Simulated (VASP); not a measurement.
# BaTiO3 (Pm-3m) in VASP: evGW0 quasiparticle levels with PBE

Aim: the evGW0 quasiparticle levels of BaTiO3 with PBE.

Program: VASP 6.6.1. These are calculated values, not measurements. Logs are shortened: lines on timing, memory, paths and dates and some standing lists are left out, and cuts for length are marked.

## Step 1: Starting point

The structure is cubic, space group Pm-3m (No. 221). The conventional cell has a = 4.006 Å, b = 4.006 Å, c = 4.006 Å, α = 90.00°, β = 90.00°, γ = 90.00°. Ba (site symmetry m-3m) is surrounded by 12 O at 2.83 Å. Around Ti (site symmetry m-3m) lie 6 O at 2.00 Å. O (site symmetry 4/mmm) has 2 Ti at 2.00 Å as nearest neighbours.

## Step 2: EvGW0 quasiparticle levels, PBE

The input, POSCAR:

```
BaTiO3
1.0
    4.0060000000      0.0000000000      0.0000000000
    0.0000000000      4.0060000000      0.0000000000
    0.0000000000      0.0000000000      4.0060000000
Ba Ti O
1 1 3
Direct
    0.5000000000      0.5000000000      0.5000000000
    0.0000000000      0.0000000000      0.0000000000
    0.0000000000      0.0000000000      0.5000000000
    0.0000000000      0.5000000000      0.0000000000
    0.5000000000      0.0000000000      0.0000000000
```

The input, INCAR.step1:

```
SYSTEM = BaTiO3
PREC     = Accurate       ! precision mode
ENCUT    = 500            ! plane-wave cutoff, eV
EDIFF    = 1E-8           ! SCF threshold, eV
ISMEAR   = 0              ! smearing method
SIGMA    = 0.01           ! smearing width, eV
LREAL    = .FALSE.        ! projectors in reciprocal space
LASPH    = .TRUE.         ! aspherical terms in the spheres
NELM     = 100            ! most SCF steps
ALGO     = Normal         ! electronic algorithm
LWAVE    = .TRUE.         ! write WAVECAR
LCHARG   = .FALSE.        ! write CHGCAR
GGA      = PE             ! functional
KPAR     = 4
```

The input, INCAR.step2:

```
SYSTEM = BaTiO3
PREC     = Accurate       ! precision mode
ENCUT    = 500            ! plane-wave cutoff, eV
EDIFF    = 1E-8           ! SCF threshold, eV
ISMEAR   = 0              ! smearing method
SIGMA    = 0.01           ! smearing width, eV
LREAL    = .FALSE.        ! projectors in reciprocal space
LASPH    = .TRUE.         ! aspherical terms in the spheres
NELM     = 1              ! most SCF steps
ALGO     = Exact          ! electronic algorithm
LWAVE    = .TRUE.         ! write WAVECAR
LCHARG   = .FALSE.        ! write CHGCAR
GGA      = PE             ! functional
NBANDS   = 288            ! bands
LOPTICS  = .TRUE.         ! frequency-dependent dielectric function
ISTART   = 1            
KPAR     = 4
```

The input, INCAR.step3:

```
SYSTEM = BaTiO3
PREC     = Accurate       ! precision mode
ENCUT    = 500            ! plane-wave cutoff, eV
EDIFF    = 1E-8           ! SCF threshold, eV
ISMEAR   = 0              ! smearing method
SIGMA    = 0.01           ! smearing width, eV
LREAL    = .FALSE.        ! projectors in reciprocal space
LASPH    = .TRUE.         ! aspherical terms in the spheres
ALGO     = EVGW0          ! electronic algorithm
LWAVE    = .FALSE.        ! write WAVECAR
LCHARG   = .FALSE.        ! write CHGCAR
GGA      = PE             ! functional
NELMGW   = 4            
NBANDS   = 288            ! bands
ENCUTGW  = 150            ! cutoff of the response function
NOMEGA   = 50             ! frequency points
PRECFOCK = Fast         
ISTART   = 1            
NBANDSGW = 28           
KPAR     = 4
```

The input, KPOINTS:

```
regular mesh
0
G
  4 4 4
  0 0 0
```

Potentials or basis: VASP PAW PBE potentials, release 64 (Ba_sv_GW, Ti_sv_GW, O_GW).

Run with:

```bash
cat potpaw_PBE.64/Ba_sv_GW/POTCAR potpaw_PBE.64/Ti_sv_GW/POTCAR potpaw_PBE.64/O_GW/POTCAR > POTCAR
cp INCAR.step1 INCAR
mpirun -np 4 vasp_std > vasp.out
cp INCAR.step2 INCAR
mpirun -np 4 vasp_std > vasp.out
cp INCAR.step3 INCAR
mpirun -np 4 vasp_std > vasp.out
```

OUTCAR:

```text
SYSTEM = BaTiO3
   PREC = Accurate
   ENCUT = 500
   EDIFF = 1E-8
   ISMEAR = 0
   LREAL = .FALSE.
   LASPH = .TRUE.
   GGA = PE
   NELMGW = 4
   ENCUTGW = 150
   PRECFOCK = Fast
   ISTART = 1

 ion  position               nearest neighbor table
   1  0.500  0.500  0.500-
   2  0.000  0.000  0.000-   3 2.00   4 2.00   5 2.00   3 2.00   4 2.00   5 2.00
   3  0.000  0.000  0.500-   2 2.00   2 2.00
   4  0.000  0.500  0.000-   2 2.00   2 2.00
   5  0.500  0.000  0.000-   2 2.00   2 2.00

  LATTYP: Found a simple cubic cell.
 ALAT       =     4.0060000000

  Lattice vectors:

 A1 = (   4.0060000000,   0.0000000000,   0.0000000000)
 A2 = (   0.0000000000,   4.0060000000,   0.0000000000)
 A3 = (   0.0000000000,   0.0000000000,   4.0060000000)

Analysis of symmetry for initial positions (statically):
=====================================================================
 Subroutine PRICEL returns:
 Original cell was already a primitive cell.

 Routine SETGRP: Setting up the symmetry group for a
 simple cubic supercell.

 Subroutine GETGRP returns: Found 48 space group operations
 (whereof 48 operations were pure point group operations)
 out of a pool of 48 trial point group operations.

The static configuration has the point symmetry O_h .

Analysis of symmetry for dynamics (positions and initial velocities):
=====================================================================
 Subroutine PRICEL returns:
 Original cell was already a primitive cell.

 Routine SETGRP: Setting up the symmetry group for a
 simple cubic supercell.

 Subroutine GETGRP returns: Found 48 space group operations
 (whereof 48 operations were pure point group operations)
 out of a pool of 48 trial point group operations.

The dynamic configuration has the point symmetry O_h .

 Subroutine INISYM returns: Found 48 space group operations
 (whereof 48 operations are pure point group operations),
 and found     1 'primitive' translations

----------------------------------------------------------------------------------------

                                     Primitive cell

  volume of cell :      64.2884

  direct lattice vectors                    reciprocal lattice vectors
     4.006000000  0.000000000  0.000000000     0.249625562  0.000000000  0.000000000
     0.000000000  4.006000000  0.000000000     0.000000000  0.249625562  0.000000000
     0.000000000  0.000000000  4.006000000     0.000000000  0.000000000  0.249625562

  length of vectors
     4.006000000  4.006000000  4.006000000     0.249625562  0.249625562  0.249625562

  position of ions in fractional coordinates (direct lattice)
     0.500000000  0.500000000  0.500000000
     0.000000000  0.000000000  0.000000000
     0.000000000  0.000000000  0.500000000
     0.000000000  0.500000000  0.000000000
     0.500000000  0.000000000  0.000000000

  ion indices of the primitive-cell ions
   primitive index   ion index
                 1           1
                 2           2
                 3           3
                 4           4
                 5           5

----------------------------------------------------------------------------------------

 KPOINTS: regular mesh

Automatic generation of k-mesh.
 Grid dimensions read from file:
 generate k-points for:    4    4    4

 Generating k-lattice:

  Cartesian coordinates                     Fractional coordinates (reciprocal lattice)
     0.062406390  0.000000000  0.000000000     0.250000000  0.000000000  0.000000000
     0.000000000  0.062406390  0.000000000     0.000000000  0.250000000  0.000000000
     0.000000000  0.000000000  0.062406390     0.000000000  0.000000000  0.250000000

  Length of vectors
     0.062406390  0.062406390  0.062406390

  Shift w.r.t. Gamma in fractional coordinates (k-lattice)
     0.000000000  0.000000000  0.000000000

 Subroutine IBZKPT returns following result:
 ===========================================

 Found     10 irreducible k-points:

 Following reciprocal coordinates:
            Coordinates               Weight
  0.000000  0.000000  0.000000      1.000000
  0.250000  0.000000  0.000000      6.000000
  0.500000  0.000000  0.000000      3.000000
  0.250000  0.250000  0.000000     12.000000
  0.500000  0.250000  0.000000     12.000000
  0.500000  0.500000  0.000000      3.000000
  0.250000  0.250000  0.250000      8.000000
  0.500000  0.250000  0.250000     12.000000
  0.500000  0.500000  0.250000      6.000000
  0.500000  0.500000  0.500000      1.000000
   k-points           NKPTS =     10   k-points in BZ     NKDIM =     64   number of bands    NBANDS=    288
   number of dos      NEDOS =    301   number of ions     NIONS =      5
   total plane-waves  NPLWV =  27000
   dimension x,y,z NGX =    30 NGY =   30 NGZ =   30
   dimension x,y,z NGXF=    60 NGYF=   60 NGZF=   60
   ions per type =               1   1   3
   NGX,Y,Z   is equivalent  to a cutoff of  12.45, 12.45, 12.45 a.u.
   NGXF,Y,Z  is equivalent  to a cutoff of  24.90, 24.90, 24.90 a.u.
 SYSTEM =  BaTiO3
   PREC   = accura    normal or accurate (medium, high low for compatibility)
   ISTART =      1    job   : 0-new  1-cont  2-samecut
   ICHARG =      0    charge: 1-file 2-atom 10-const
   ISPIN  =      1    spin polarized calculation?
   LNONCOLLINEAR =      F non collinear calculations
   LSORBIT =      F    spin-orbit coupling
   LASPH  =      T    aspherical Exc in radial PAW
   ENCUT  =  500.0 eV  36.75 Ry    6.06 a.u.   7.30  7.30  7.30*2*pi/ulx,y,z
   NELM   =     60;   NELMIN=  2; NELMDL=  0     # of ELM steps
   EDIFF  = 0.1E-07   stopping-criterion for ELM
   LREAL  =      F    real-space projection
   EDIFFG = 0.1E-06   stopping-criterion for IOM
   NSW    =      0    number of steps for IOM
   IBRION =     -1    ionic relax: 0-MD 1-quasi-New 2-CG
   NFREE  =      0    steps in history (QN), initial steepest desc. (CG)
   ISIF   =      0    stress and relaxation
   ISYM   =      3    0-nonsym 1-usesym 2-fastsym
   POTIM  = 0.5000    time-step for ionic-motion
   TEBEG  =    0.0;   TEEND  =   0.0 temperature during run
   PSTRESS=    0.0 pullay stress
   NELECT =      40.0000    total number of electrons
   NUPDOWN=      -1.0000    fix difference up-down
   EMIN   =  10.00;   EMAX   =-10.00  energy-range for DOS
   EFERMI =   0.00;   METHOD = LEGACY
   ISMEAR =     0;   SIGMA  =   0.01  broadening in eV -4-tet -1-fermi 0-gaus
   EFERMI_NEDOS =   21; number of points for ismear=-14 and -15
   IALGO  =     38    algorithm
   IMIX   =      4    mixing-type and parameters
     AMIX     =   0.40;   BMIX     =  1.00
     AMIX_MAG =   1.60;   BMIX_MAG =  1.00
  volume/ion in A,a.u.               =      12.86        86.77
  Fermi-wavevector in a.u.,A,eV,Ry     =   1.397603  2.641087 26.576187  1.953295
  Thomas-Fermi vector in A             =   2.520843
   LORBIT       =      0    0 simple, 1 ext, 2 COOP (PROOUT), +10 PAW based schemes
   GGA     = PE    functional components
   LHFCALC =     T    Hartree Fock is set to
   PRECFOCK=fast      Normal, Fast or Accurate (Low or Medium for compatibility)
   ENCUT4O =  -1.0   cutoff for four orbital integrals eV
   NKREDX  =     1    reduce k-point grid by
   NKREDY  =     1    reduce k-point grid by
   NKREDZ  =     1    reduce k-point grid by
   AEXX    =    1.0000 exact exchange contribution
   HFSCREEN=    0.0000 screening length (either q_TF or 0.3 A-1)
   HFSCREENC=   0.0000 screening length for correlation (either q_TF or 0.3 A-1)
   ENCUTFOCK=  -1.0 apply spherical cutoff to Coloumb kernel
   IVDW    =     0    specifies the selected vdW correction
   LEPSILON=     F    determine dielectric tensor
   LRPA    =     F    only Hartree local field effects (RPA)
   LRPAFORCE           =     F    calculate RPA forces
   ENCUTGW             = 150.0    cutoff for response function in eV
   ENCUTGWSOFT         = 120.0    soft cutoff for Coulomb kernel in GW response function in eV
   ENCUTLF             =  -1.0    cutoff for local field effects
   NELMGW              =     4    number of iterations in solving QP/BSE equation
   NELMHF              =     1    number of iterations in the inner HF iteration
   NKREDLFX            =     1    NKREDLFY  =   1   NKREDLFZ  =   1
 non-spin polarized calculation
 Gauss-broadening in eV      SIGMA  =   0.01
  energy-cutoff  :      500.00
  volume of cell :       64.29
 maximum number of plane-waves:      1654
 NGX is ok and might be reduce to    30
  NGX = 16; NGY = 16; NGZ = 16
   NGX = 15   NGY = 15   NGZ = 15
 maximum number of plane-waves:       280

 QP shifts <psi_nk| G(iteration)W_0 |psi_nk>: iteration 1
 for sc-GW calculations column KS-energies equals QP-energies in previous step
 and V_xc(KS)=  KS-energies - (<T + V_ion + V_H > + <T+V_H+V_ion>^1  + <V_x>^1)

 k-point   1 :       0.0000    0.0000    0.0000
  band No.  KS-energies  QP-energies   sigma(KS)   V_xc(KS)     V^pw_x(r,r')   Z            occupation Imag(sigma)

      1     -51.2124     -52.1095     -26.5136     -24.9650     -41.6679       0.5793       2.0000       1.8158
      2     -27.4281     -28.1963     -25.3299     -24.1270     -34.5953       0.6386       2.0000       1.0669
      3     -27.4281     -28.1963     -25.3299     -24.1270     -34.5953       0.6386       2.0000       1.0669
      4     -27.4281     -28.1963     -25.3299     -24.1270     -34.5953       0.6386       2.0000       1.0669
      5     -19.2653     -20.4592     -16.8415     -15.1293     -24.5577       0.6972       2.0000       1.6811
      6     -11.4673     -12.6893     -21.0690     -19.2035     -30.6029       0.6551       2.0000       1.4938
[... 308 lines left out ...]
     27      13.0597      14.5179     -21.3373     -23.4963     -14.1885       0.6754       0.0000      -0.8253
     28      13.0597      14.5179     -21.3373     -23.4963     -14.1885       0.6754       0.0000      -0.8253

 QP shifts <psi_nk| G(iteration)W_0 |psi_nk>: iteration 2

 k-point   1 :       0.0000    0.0000    0.0000
  band No. old QP-enery  QP-energies   sigma(KS)   T+V_ion+V_H  V^pw_x(r,r')   Z            occupation Imag(sigma)

      1     -52.1095     -52.4555     -26.4551     -26.2474     -41.6679       0.5836       2.0000       1.8390
      2     -28.1963     -28.4402     -25.2788      -3.3011     -34.5953       0.6360       2.0000       1.1066
      3     -28.1963     -28.4402     -25.2788      -3.3011     -34.5953       0.6360       2.0000       1.1066
      4     -28.1963     -28.4402     -25.2788      -3.3011     -34.5953       0.6360       2.0000       1.1066
      5     -20.4592     -20.8872     -16.9442      -4.1361     -24.5577       0.6892       2.0000       1.6322
      6     -12.6893     -13.0711     -21.0074       7.7362     -30.6029       0.6560       2.0000       1.5506
[... 308 lines left out ...]
     27      14.5179      14.8818     -21.5008      36.5560     -14.1885       0.6774       0.0000      -0.9018
     28      14.5179      14.8818     -21.5008      36.5560     -14.1885       0.6774       0.0000      -0.9018

 QP shifts <psi_nk| G(iteration)W_0 |psi_nk>: iteration 3

 k-point   1 :       0.0000    0.0000    0.0000
  band No. old QP-enery  QP-energies   sigma(KS)   T+V_ion+V_H  V^pw_x(r,r')   Z            occupation Imag(sigma)

      1     -52.4555     -52.5763     -26.4188     -26.2474     -41.6679       0.5734       2.0000       1.8541
      2     -28.4402     -28.5203     -25.2648      -3.3011     -34.5953       0.6369       2.0000       1.1195
      3     -28.4402     -28.5203     -25.2648      -3.3011     -34.5953       0.6369       2.0000       1.1195
      4     -28.4402     -28.5203     -25.2648      -3.3011     -34.5953       0.6369       2.0000       1.1195
      5     -20.8872     -20.9961     -16.9109      -4.1361     -24.5577       0.6819       2.0000       1.6516
      6     -13.0711     -13.1814     -20.9753       7.7362     -30.6029       0.6562       2.0000       1.5811
[... 308 lines left out ...]
     27      14.8818      14.9650     -21.5514      36.5560     -14.1885       0.6775       0.0000      -0.9294
     28      14.8818      14.9650     -21.5514      36.5560     -14.1885       0.6775       0.0000      -0.9294

 QP shifts <psi_nk| G(iteration)W_0 |psi_nk>: iteration 4

 k-point   1 :       0.0000    0.0000    0.0000
  band No. old QP-enery  QP-energies   sigma(KS)   T+V_ion+V_H  V^pw_x(r,r')   Z            occupation Imag(sigma)

      1     -52.5763     -52.6224     -26.4093     -26.2474     -41.6679       0.5736       2.0000       1.8585
      2     -28.5203     -28.5465     -25.2604      -3.3011     -34.5953       0.6378       2.0000       1.1218
      3     -28.5203     -28.5465     -25.2604      -3.3011     -34.5953       0.6378       2.0000       1.1218
      4     -28.5203     -28.5465     -25.2604      -3.3011     -34.5953       0.6378       2.0000       1.1218
      5     -20.9961     -21.0217     -16.8976      -4.1361     -24.5577       0.6813       2.0000       1.6589
      6     -13.1814     -13.2126     -20.9652       7.7362     -30.6029       0.6550       2.0000       1.5911
[... 308 lines left out ...]
     27      14.9650      14.9845     -21.5625      36.5560     -14.1885       0.6823       0.0000      -0.9175
     28      14.9650      14.9845     -21.5625      36.5560     -14.1885       0.6823       0.0000      -0.9175
```

It took 13 min on 4 MPI ranks of Intel Xeon 6975P-C (Granite Rapids), shared host; peak memory 0.85 GiB.

Results:

| Property | Result |
| --- | --- |
| Band gap on the k mesh, mean-field level | 1.78 eV, indirect (least direct gap 1.90 eV) |
| Quasiparticle gap | 3.85 eV |
| Least direct quasiparticle gap | 3.95 eV |

Mean-field levels at points of the mesh, in eV from the valence-band top:
| k point | band 16 | band 17 | band 18 | band 19 | band 20 | band 21 | band 22 | band 23 | band 24 |
| --- | --- | --- | --- | --- | --- | --- | --- | --- | --- |
| (0.00, 0.00, 0.00) | -1.11 | -1.11 | -0.11 | -0.11 | -0.11 | 1.78 | 1.78 | 1.78 | 4.01 |
| (0.50, 0.00, 0.00) | -1.86 | -1.81 | -1.81 | -0.68 | -0.68 | 1.91 | 3.50 | 3.50 | 3.93 |
| (0.50, 0.50, 0.00) | -2.63 | -1.70 | -0.84 | -0.84 | -0.05 | 3.52 | 3.52 | 3.94 | 4.78 |
| (0.50, 0.50, 0.50) | -2.34 | -2.34 | 0.00 | 0.00 | 0.00 | 4.17 | 4.17 | 4.17 | 6.82 |

Quasiparticle gap after each update of the energies (eV): 3.37, 3.74, 3.83, 3.85

Caveat: screening cutoff and mesh are small and nothing is extrapolated, so the quasiparticle values aren't converged; spin-orbit coupling is left out, which moves the levels of the heavy elements.

Refining the calculation:

The output of the VASP run above holds a warning:

```
Automatic setting of frequency mesh for GW failed. Frequency mesh
properly not suitable for determining QP energies. Consider
increasing number of kpoints.
```

The frequency grid, with NOMEGA = 50 and OMEGAMAX left to VASP, is too coarse for a Kohn–Sham gap of 1.78 eV. The warning speaks of k-points, but it appears when OMEGAMAX/NOMEGA is more than about half the Kohn–Sham gap, and a denser frequency grid ends it on the same k mesh.

The run was repeated with these lines in the INCAR, and nothing else changed:

```
NOMEGA = 96
OMEGAMAX = 30
```

The warning no longer appears. A third run, with NOMEGA = 192, tests whether that is enough.

|  | first run | second run | third run |
| --- | --- | --- | --- |
| quasiparticle gap (eV) | 3.85 | 3.56 | 3.60 |
| least direct quasiparticle gap (eV) | 3.95 | 3.67 | 3.72 |

The coarse grid made the gap 0.29 eV wider than the second run's. Refining further moves it by only 0.04 eV, so about 3.60 eV is the value to keep from these settings. The k mesh, the bands and the response cutoff are unchanged, so this says nothing about their convergence.

All runs used VASP 6.6.1, the later ones in a build with local bug fixes that don't change this comparison. The second took 107 min on one core of an Intel Xeon Platinum 8375C, on a shared host.
